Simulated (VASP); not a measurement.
# Y2MgC2 (P4/mmm) in VASP: a series of runs

Runs on Y2MgC2. Level: PBE. Tasks: single point.

Everything below comes from runs of VASP 6.6.1. Logs are shortened: lines on timing, memory, paths and dates and some standing lists are left out, and cuts for length are marked.

### 1 The cell of the first run

The structure is tetragonal, space group P4/mmm (No. 123). Conventional cell: a = 5.499 Å, b = 5.499 Å, c = 4.001 Å, α = 90.00°, β = 90.00°, γ = 90.00°. Y (site symmetry mmm) has 2 Mg at 2.75 Å and 4 C at 3.07 Å within 3.6 Å. Mg (site symmetry 4/mmm) has 4 Y at 2.75 Å within 3.6 Å. Within 1.7 Å of C (site symmetry 4mm) lie 1 C at 1.27 Å.

The cell was built from a structure type or drawn by symmetry, and may not be a known phase.

### 2 Single point, PBE

File INCAR:

```
PREC     = Accurate       # precision mode
ENCUT    = 600            # plane-wave cutoff, eV
EDIFF    = 1E-6           # SCF threshold, eV
ISMEAR   = 0              # smearing method
SIGMA    = 0.1            # smearing width, eV
LREAL    = False          # projectors in reciprocal space
LASPH    = True           # aspherical terms in the spheres
NELM     = 120            # most SCF steps
ALGO     = Normal         # electronic algorithm
ISIF     = 2              # what is computed and relaxed
LWAVE    = False          # write WAVECAR
LCHARG   = True           # write CHGCAR
GGA      = PE             # functional
LELF     = True           # ELF
LVHAR    = True         
NBANDS   = 28             # bands
GGA_COMPAT= False
```

File KPOINTS:

```
Automatic mesh
0
Gamma
  8 8 10
```

File POSCAR:

```
Y2MgC2
1.0
    5.4988742776      0.0000000000      0.0000000000
    0.0000000000      5.4988742776      0.0000000000
    0.0000000000      0.0000000000      4.0012267119
Y Mg C
2 1 2
Direct
    0.5000000000      0.0000000000      0.0000000000
    0.0000000000      0.5000000000      0.0000000000
    0.0000000000      0.0000000000      0.0000000000
    0.5000000000      0.5000000000      0.3409981427
    0.5000000000      0.5000000000      0.6590018573
```

Potentials or basis: VASP PAW PBE potentials, release 64 (Y_sv, Mg_sv, C).

Started as:

```sh
$ cat potpaw_PBE.64/Y_sv/POTCAR potpaw_PBE.64/Mg_sv/POTCAR potpaw_PBE.64/C/POTCAR > POTCAR
$ mpirun -np 1 vasp_std > vasp.out
```

OUTCAR:

```text
PREC = Accurate
   ENCUT = 600
   EDIFF = 1E-6
   ISMEAR = 0
   LREAL = False
   LASPH = True
   NELM = 120
   ISIF = 2
   GGA = PE

 ion  position               nearest neighbor table
   1  0.500  0.000  0.000-   3 2.75   3 2.75   5 3.07   4 3.07   5 3.07   4 3.07   2 3.89   2 3.89
                             2 3.89   2 3.89
   2  0.000  0.500  0.000-   3 2.75   3 2.75   5 3.07   4 3.07   4 3.07   5 3.07   1 3.89   1 3.89
                             1 3.89   1 3.89
   3  0.000  0.000  0.000-   1 2.75   2 2.75   2 2.75   1 2.75
   4  0.500  0.500  0.341-   5 1.27   2 3.07   1 3.07   1 3.07   2 3.07
   5  0.500  0.500  0.659-   4 1.27   2 3.07   1 3.07   1 3.07   2 3.07

  LATTYP: Found a simple tetragonal cell.
 ALAT       =     5.4988742776
 C/A-ratio  =     0.7276446978

  Lattice vectors:

 A1 = (   5.4988742776,   0.0000000000,   0.0000000000)
 A2 = (   0.0000000000,   5.4988742776,   0.0000000000)
 A3 = (   0.0000000000,   0.0000000000,   4.0012267119)

Analysis of symmetry for initial positions (statically):
=====================================================================
 Subroutine PRICEL returns:
 Original cell was already a primitive cell.

 Routine SETGRP: Setting up the symmetry group for a
 simple tetragonal supercell.

 Subroutine GETGRP returns: Found 16 space group operations
 (whereof 16 operations were pure point group operations)
 out of a pool of 16 trial point group operations.

The static configuration has the point symmetry D_4h.

Analysis of symmetry for dynamics (positions and initial velocities):
=====================================================================
 Subroutine PRICEL returns:
 Original cell was already a primitive cell.

 Routine SETGRP: Setting up the symmetry group for a
 simple tetragonal supercell.

 Subroutine GETGRP returns: Found 16 space group operations
 (whereof 16 operations were pure point group operations)
 out of a pool of 16 trial point group operations.

The dynamic configuration has the point symmetry D_4h.

 Subroutine INISYM returns: Found 16 space group operations
 (whereof 16 operations are pure point group operations),
 and found     1 'primitive' translations

----------------------------------------------------------------------------------------

                                     Primitive cell

  volume of cell :     120.9876

  direct lattice vectors                    reciprocal lattice vectors
     5.498874278  0.000000000  0.000000000     0.181855403  0.000000000  0.000000000
     0.000000000  5.498874278  0.000000000     0.000000000  0.181855403  0.000000000
     0.000000000  0.000000000  4.001226712     0.000000000  0.000000000  0.249923354

  length of vectors
     5.498874278  5.498874278  4.001226712     0.181855403  0.181855403  0.249923354

  position of ions in fractional coordinates (direct lattice)
     0.500000000  0.000000000  0.000000000
     0.000000000  0.500000000  0.000000000
     0.000000000  0.000000000  0.000000000
     0.500000000  0.500000000  0.340998143
     0.500000000  0.500000000  0.659001857

  ion indices of the primitive-cell ions
   primitive index   ion index
                 1           1
                 2           2
                 3           3
                 4           4
                 5           5

----------------------------------------------------------------------------------------

 KPOINTS: Automatic mesh

Automatic generation of k-mesh.
 Grid dimensions read from file:
 generate k-points for:    8    8   10

 Generating k-lattice:

  Cartesian coordinates                     Fractional coordinates (reciprocal lattice)
     0.022731925  0.000000000  0.000000000     0.125000000  0.000000000  0.000000000
     0.000000000  0.022731925  0.000000000     0.000000000  0.125000000  0.000000000
     0.000000000  0.000000000  0.024992335     0.000000000  0.000000000  0.100000000

  Length of vectors
     0.022731925  0.022731925  0.024992335

  Shift w.r.t. Gamma in fractional coordinates (k-lattice)
     0.000000000  0.000000000  0.000000000

 Subroutine IBZKPT returns following result:
 ===========================================

 Found     90 irreducible k-points:

 Following reciprocal coordinates:
            Coordinates               Weight
  0.000000  0.000000  0.000000      1.000000
  0.125000  0.000000  0.000000      4.000000
  0.250000  0.000000  0.000000      4.000000
  0.375000  0.000000  0.000000      4.000000
  0.500000  0.000000  0.000000      2.000000
  0.125000  0.125000  0.000000      4.000000
[... 16 lines left out ...]
  0.375000  0.125000  0.100000     16.000000
  0.500000  0.125000  0.100000      8.000000
 [... further k-points ...]
   k-points           NKPTS =     90   k-points in BZ     NKDIM =     90   number of bands    NBANDS=     28
   number of dos      NEDOS =    301   number of ions     NIONS =      5
   total plane-waves  NPLWV =  73728
   dimension x,y,z NGX =    48 NGY =   48 NGZ =   32
   dimension x,y,z NGXF=    96 NGYF=   96 NGZF=   64
   ions per type =               2   1   2
   NGX,Y,Z   is equivalent  to a cutoff of  14.51, 14.51, 13.30 a.u.
   NGXF,Y,Z  is equivalent  to a cutoff of  29.02, 29.02, 26.59 a.u.
 SYSTEM =  unknown system
   PREC   = accura    normal or accurate (medium, high low for compatibility)
   ISTART =      0    job   : 0-new  1-cont  2-samecut
   ICHARG =      2    charge: 1-file 2-atom 10-const
   ISPIN  =      1    spin polarized calculation?
   LNONCOLLINEAR =      F non collinear calculations
   LSORBIT =      F    spin-orbit coupling
   LASPH  =      T    aspherical Exc in radial PAW
   ENCUT  =  600.0 eV  44.10 Ry    6.64 a.u.  10.98 10.98  7.99*2*pi/ulx,y,z
   NELM   =    120;   NELMIN=  2; NELMDL= -5     # of ELM steps
   EDIFF  = 0.1E-05   stopping-criterion for ELM
   LREAL  =      F    real-space projection
   EDIFFG = 0.1E-04   stopping-criterion for IOM
   NSW    =      0    number of steps for IOM
   IBRION =     -1    ionic relax: 0-MD 1-quasi-New 2-CG
   NFREE  =      0    steps in history (QN), initial steepest desc. (CG)
   ISIF   =      2    stress and relaxation
   ISYM   =      2    0-nonsym 1-usesym 2-fastsym
   POTIM  = 0.5000    time-step for ionic-motion
   TEBEG  =    0.0;   TEEND  =   0.0 temperature during run
   PSTRESS=    0.0 pullay stress
   NELECT =      40.0000    total number of electrons
   NUPDOWN=      -1.0000    fix difference up-down
   EMIN   =  10.00;   EMAX   =-10.00  energy-range for DOS
   EFERMI =   0.00;   METHOD = LEGACY
   ISMEAR =     0;   SIGMA  =   0.10  broadening in eV -4-tet -1-fermi 0-gaus
   EFERMI_NEDOS =   21; number of points for ismear=-14 and -15
   IALGO  =     38    algorithm
   IMIX   =      4    mixing-type and parameters
     AMIX     =   0.40;   BMIX     =  1.00
     AMIX_MAG =   1.60;   BMIX_MAG =  1.00
  volume/ion in A,a.u.               =      24.20       163.29
  Fermi-wavevector in a.u.,A,eV,Ry     =   1.132004  2.139177 17.434951  1.281433
  Thomas-Fermi vector in A             =   2.268704
   LORBIT       =      0    0 simple, 1 ext, 2 COOP (PROOUT), +10 PAW based schemes
   GGA     = PE    functional components
   LHFCALC =     F    Hartree Fock is set to
   AEXX    =    0.0000 exact exchange contribution
   IVDW    =     0    specifies the selected vdW correction
   LEPSILON=     F    determine dielectric tensor
   LRPA    =     F    only Hartree local field effects (RPA)
 non-spin polarized calculation
 Gauss-broadening in eV      SIGMA  =   0.10
  energy-cutoff  :      600.00
  volume of cell :      120.99
 maximum number of plane-waves:      4066
 NGX is ok and might be reduce to    48
   NGX = 21   NGY = 21   NGZ = 15

 number of electron      39.9999982 magnetization

 Free energy of the ion-electron system (eV)
  ---------------------------------------------------
  ext. energy  EPLUGINS =         0.00000000
  ---------------------------------------------------
  free energy    TOTEN  =       -27.22637542 eV

  energy without entropy =      -27.20516256  energy(sigma->0) =      -27.21576899

 E-fermi :   2.4584     XC(G=0):  -8.8984

 val. band max:        2.4574217092   @ k =   0.2500   0.2500   0.1000
 cond. band min:       2.4590440418   @ k =   0.5000   0.2500   0.4000
 fundamental gap:      0.0016223326
 Fermi energy:         2.4583628425

 k-point     1 :       0.0000    0.0000    0.0000
  band No.  band energies     occupation
      1     -72.9538      2.00000
      2     -41.0369      2.00000
      3     -41.0221      2.00000
      4     -39.7439      2.00000
      5     -39.7439      2.00000
      6     -39.6955      2.00000
[... 20 lines left out ...]
     27       5.0418      0.00000
     28       5.0418      0.00000

 k-point     2 :       0.1250    0.0000    0.0000
  band No.  band energies     occupation
      1     -72.9538      2.00000
      2     -41.0368      2.00000
      3     -41.0230      2.00000
      4     -39.7439      2.00000
      5     -39.7428      2.00000
      6     -39.6955      2.00000
[... 20 lines left out ...]
     27       5.0215      0.00000
     28       5.2320      0.00000

 k-point     3 :       0.2500    0.0000    0.0000
  band No.  band energies     occupation
      1     -72.9538      2.00000
      2     -41.0364      2.00000
      3     -41.0255      2.00000
      4     -39.7439      2.00000
      5     -39.7401      2.00000
      6     -39.6954      2.00000
[... 20 lines left out ...]
     27       5.0737      0.00000
     28       5.5535      0.00000

 k-point     4 :       0.3750    0.0000    0.0000
  band No.  band energies     occupation
      1     -72.9538      2.00000
      2     -41.0357      2.00000
      3     -41.0282      2.00000
      4     -39.7438      2.00000
      5     -39.7375      2.00000
      6     -39.6954      2.00000
[... 20 lines left out ...]
     27       5.3538      0.00000
     28       5.7008      0.00000

 k-point     5 :       0.5000    0.0000    0.0000
  band No.  band energies     occupation
      1     -72.9538      2.00000
      2     -41.0353      2.00000
      3     -41.0294      2.00000
      4     -39.7438      2.00000
      5     -39.7364      2.00000
      6     -39.6954      2.00000
[... 20 lines left out ...]
     27       5.6115      0.00000
     28       5.7526      0.00000

 k-point     6 :       0.1250    0.1250    0.0000
  band No.  band energies     occupation
      1     -72.9538      2.00000
      2     -41.0366      2.00000
      3     -41.0240      2.00000
      4     -39.7428      2.00000
      5     -39.7428      2.00000
      6     -39.6955      2.00000
[... 463 lines left out ...]
      5     -39.7428      2.00000
      6     -39.6955      2.00000
[... 20 lines left out ...]
     27       4.9817      0.00000
     28       5.4694      0.00000

 k-point    22 :       0.2500    0.1250    0.1000
  band No.  band energies     occupation
      1     -72.9538      2.00000
      2     -41.0358      2.00000
      3     -41.0260      2.00000
      4     -39.7427      2.00000
      5     -39.7401      2.00000
      6     -39.6955      2.00000
[... 20 lines left out ...]
     27       4.9360      0.00000
     28       5.5601      0.00000

 k-point    23 :       0.3750    0.1250    0.1000
  band No.  band energies     occupation
      1     -72.9538      2.00000
      2     -41.0353      2.00000
      3     -41.0286      2.00000
      4     -39.7427      2.00000
      5     -39.7375      2.00000
      6     -39.6955      2.00000
[... 20 lines left out ...]
     27       5.0319      0.00000
     28       5.6128      0.00000

 k-point    24 :       0.5000    0.1250    0.1000
  band No.  band energies     occupation
      1     -72.9538      2.00000
      2     -41.0349      2.00000
      3     -41.0298      2.00000
      4     -39.7427      2.00000
      5     -39.7364      2.00000
      6     -39.6955      2.00000
[... 20 lines left out ...]
     27       5.2655      0.00000
     28       5.4822      0.00000

 [... further k-points ...]

------------------------ aborting loop because EDIFF is reached ----------------------------------------

  FORCE on cell =-STRESS in cart. coord.  units (eV):
  Direction    XX          YY          ZZ          XY          YZ          ZX
  --------------------------------------------------------------------------------------
  -------------------------------------------------------------------------------------
  Total       -0.0617048     -0.0617048     -0.0137056      0.0000000     -0.0000000      0.0000000
  in kB       -0.8171250     -0.8171250     -0.1814968      0.0000000     -0.0000000      0.0000000
  external PRESSURE =      -0.6052489 kB  Pullay stress =       0.0000000 kB

 VOLUME and BASIS-vectors are now :
 -----------------------------------------------------------------------------
  energy-cutoff  :      600.00
  volume of cell :      120.99
      direct lattice vectors                 reciprocal lattice vectors
     5.498874278  0.000000000  0.000000000     0.181855403  0.000000000  0.000000000
     0.000000000  5.498874278  0.000000000     0.000000000  0.181855403  0.000000000
     0.000000000  0.000000000  4.001226712     0.000000000  0.000000000  0.249923354

 POSITION                                       TOTAL-FORCE (eV/Angst)
 -----------------------------------------------------------------------------------
      2.74944      0.00000      0.00000        -0.000000      0.000000      0.000000
      0.00000      2.74944      0.00000        -0.000000      0.000000      0.000000
      0.00000      0.00000      0.00000        -0.000000      0.000000      0.000000
      2.74944      2.74944      1.36441         0.000000     -0.000000     -0.099810
      2.74944      2.74944      2.63682        -0.000000     -0.000000      0.099810
 -----------------------------------------------------------------------------------
    total drift:                                0.000000      0.000000      0.000000

  FREE ENERGIE OF THE ION-ELECTRON SYSTEM (eV)
  ---------------------------------------------------
  free  energy   TOTEN  =       -27.2263754164 eV

  energy  without entropy=      -27.2051625622  energy(sigma->0) =      -27.21576899
```

Wall time 2.5 min (1 thread of Intel Xeon 6975P-C (Granite Rapids), shared host); peak memory 0.53 GiB.

Results:

| Item | Value |
| --- | --- |
| Free energy | -27.2264 eV |
| Pressure | -0.1 GPa |
| Largest force | 0.100 eV/Å |
| Band gap on the k mesh | zero (bands 20 and 21 overlap by 0.85 eV) |

Forces on the atoms (eV/Å):
```
Y    0.000  0.000  0.000
Y    0.000  0.000  0.000
Mg   0.000  0.000  0.000
C    0.000  0.000 -0.100
C    0.000  0.000  0.100
```

Caveat: the cutoff is under 1.25 times the usual one of these potentials, so pressure, stress and relaxed cells hold a basis-set (Pulay) error.

[end of part 1 of 2]

A second look at the settings:

There is a fault in the input of one of the VASP runs behind these results (Y2MgC2, PBE, 8×8×10 mesh, Y_sv Mg_sv). ENCUT = 600 eV leaves little margin over the default cutoff (ENMAX) of the Mg_sv potential. An incomplete basis shows most in the stress, where it acts as a false pressure (Pulay stress), and so also in a relaxed cell. The usual choice for stresses is about 1.3 times the largest ENMAX.

So the calculation was run again with this line in the INCAR, all else as before:

```
ENCUT = 650
```

|  | first run | second run |
| --- | --- | --- |
| pressure (GPa) | -0.06 | -0.15 |
| largest force on an atom (eV/Å) | 0.100 | 0.099 |

Here the changes are small in absolute terms, which could only be known by checking.

Both runs used VASP 6.6.1, the later one in a build with local bug fixes that don't change this comparison. The second took 5.4 min on one core of an Intel Xeon Platinum 8375C, on a shared host.
